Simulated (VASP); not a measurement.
The system is Mg.

```xyz
2
Lattice="3.2093 0.0000 0.0000 -1.6046 2.7793 0.0000 0.0000 0.0000 5.2103" Properties=species:S:1:pos:R:3 pbc="T T T"
Mg    0.0000    1.8529    1.3026
Mg    1.6047    0.9264    3.9077
```

* Program: VASP 6.6.1
* Task: relaxation of cell and atoms
* Functional: LDA
* Potentials or basis: VASP PAW LDA potentials, release 64 (Mg_sv)
* Cutoff: 600 eV
* k mesh: 8 × 8 × 5
* Occupations: gaussian, width 0.1 eV
* Spin: no spin polarisation

At the start: pressure -2.8 GPa; volume 23.24 Å³/atom.

**Question.** Where does the relaxation end?

**Answer.** Over 3 steps the energy falls by 17.3 meV/atom and the volume is 21.36 Å³/atom (-8.1 %); space group P6_3/mmc (No. 194, to 0.1 Å) before and after.

Step by step:
```
step  energy change (eV)  largest force (eV/Å)  pressure (GPa)  volume (Å³)
   1              0.0000                0.0000           -2.80        46.47
   2             -0.0315                0.0000           -0.90        43.80
   3             -0.0345                0.0000            0.01        42.72
```

Final structure:
```
Mg
1.0
     3.11675    0.00000    0.00000
    -1.55837    2.69918    0.00000
     0.00000    0.00000    5.07818
Mg
2
Direct
  0.33333 0.66667 0.25000
  0.66667 0.33333 0.75000
```

Caveat: the cutoff is under 1.25 times the usual one of these potentials, so pressure, stress and relaxed cells hold a basis-set (Pulay) error.

A second look at the settings:

There is a fault in the input of the VASP run above. ENCUT = 600 eV leaves little margin over the default cutoff (ENMAX) of the Mg_sv potential. An incomplete basis shows most in the stress, where it acts as a false pressure (Pulay stress), and so also in a relaxed cell. The usual choice for stresses is about 1.3 times the largest ENMAX.

So the calculation was run again with this line in the INCAR, and nothing else changed:

```
ENCUT = 650
```

|  | first run | second run |
| --- | --- | --- |
| relaxed volume per atom (Å³) | 21.36 | 21.27 |
| relaxed length of the first cell vector (Å) | 3.117 | 3.112 |
| relaxed length of the third cell vector (Å) | 5.078 | 5.071 |

Here the values hardly move, which could only be known by checking.

Both runs used VASP 6.6.1, the later one in a build with local bug fixes that don't change this comparison. The second took 26 s on one core of an Intel Xeon 6975P-C, on a shared host.

Launch command:

```sh
cat potpaw_LDA.64/Mg_sv/POTCAR > POTCAR
mpirun -np 1 vasp_std > vasp.out
```
